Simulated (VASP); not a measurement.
Crystal: As.

```
CELL_PARAMETERS angstrom
5.21034 0.00000 0.00000
0.00000 5.21034 0.00000
0.00000 0.00000 3.17236
ATOMIC_POSITIONS crystal
As 0.79741 0.79741 0.00000
As 0.20259 0.20259 0.00000
As 0.70259 0.29741 0.50000
As 0.29741 0.70259 0.50000
```

```yaml
Program: VASP 6.6.1
Task: relaxation of cell and atoms
Functional: PBE
Potentials_or_basis: VASP PAW PBE potentials, release 64 (As)
Cutoff: 600 eV
k_mesh: 4 × 4 × 6
Occupations: gaussian, width 0.1 eV
Spin: no spin polarisation
```

At the start: pressure -6.9 GPa; volume 21.53 Å³/atom.

Problem. How do energy, volume and symmetry change on relaxing?

Solution. Over 12 steps the energy falls by 60.8 meV/atom and the volume is 19.37 Å³/atom (-10.0 %); space group P4_2/mnm (No. 136, to 0.1 Å) before and after.

The path:
| step | energy change (eV) | largest force (eV/Å) | pressure (GPa) | volume (Å³) |
| --- | --- | --- | --- | --- |
| 1 | 0.0000 | 0.0914 | -6.94 | 86.12 |
| 2 | -0.1967 | 0.1246 | 2.93 | 75.00 |
| 3 | -0.2157 | 0.1165 | 0.25 | 77.30 |
| 4 | -0.2261 | 0.1007 | 0.27 | 77.23 |
| 5 | -0.2283 | 0.0855 | 0.29 | 77.20 |
| 6 | -0.2363 | 0.0505 | 0.29 | 77.13 |
| 7 | -0.2378 | 0.0279 | 0.59 | 76.97 |
| 8 | -0.2424 | 0.0354 | 0.37 | 77.06 |
| 9 | -0.2427 | 0.0329 | 0.42 | 77.04 |
| 10 | -0.2427 | 0.0335 | 0.41 | 77.04 |
| 11 | -0.2430 | 0.0305 | -0.41 | 77.80 |
| 12 | -0.2434 | 0.0319 | -0.06 | 77.47 |

Final structure:
```yaml
crystal:
  lattice:
    - [5.13795, 0.00000, 0.00000]
    - [0.00000, 5.13795, 0.00000]
    - [0.00000, 0.00000, 2.93466]
  atoms:
    - { symbol: As, position: [0.79426, 0.79426, 0.00000] }
    - { symbol: As, position: [0.20574, 0.20574, 0.00000] }
    - { symbol: As, position: [0.70574, 0.29426, 0.50000] }
    - { symbol: As, position: [0.29426, 0.70574, 0.50000] }
```

Caveat: the highest band isn't always empty, so the run may have too few bands.

Run time: the PBE cell relaxation behind this (4 atoms in its input) took 3.5 min on one MPI rank of Intel Xeon Platinum 8259CL (Skylake/Cascade Lake). The command was `mpirun -np 1 vasp_std > vasp.out`. The host was shared with other jobs, which can slow a run.

A closer look at the VASP input:

There is a warning in the output of the VASP run above:

```
Your highest band is occupied at some k-points! Unless you are
performing a calculation for an insulator or semiconductor, without
unoccupied bands, you have included TOO FEW BANDS!! Please increase
the parameter NBANDS in file INCAR to ensure that the highest band
is unoccupied at all k-points. It is always recommended to include
a few unoccupied bands to accelerate the convergence of
molecular-dynamics runs (even for insulators or semiconductors),
since the presence of unoccupied bands improves wavefunction
prediction and helps to suppress 'band-crossings'.
```

With 14 bands the highest one wasn't always empty. A run without an empty band can't tell whether further states should be occupied, and if they should, its results are off.

So the calculation was run again with this line in the INCAR, and nothing else changed:

```
NBANDS = 20
```

The warning no longer appears.

|  | first run | second run |
| --- | --- | --- |
| relaxed volume per atom (Å³) | 19.37 | 19.37 |
| relaxed length of the first cell vector (Å) | 5.138 | 5.138 |
| relaxed length of the third cell vector (Å) | 2.935 | 2.935 |

Here the values hardly move, which could only be known by checking.

Both runs used VASP 6.6.1, the later one in a build with local bug fixes. The second took 106 s on one core of an Intel Xeon 6975P-C, on a shared host.
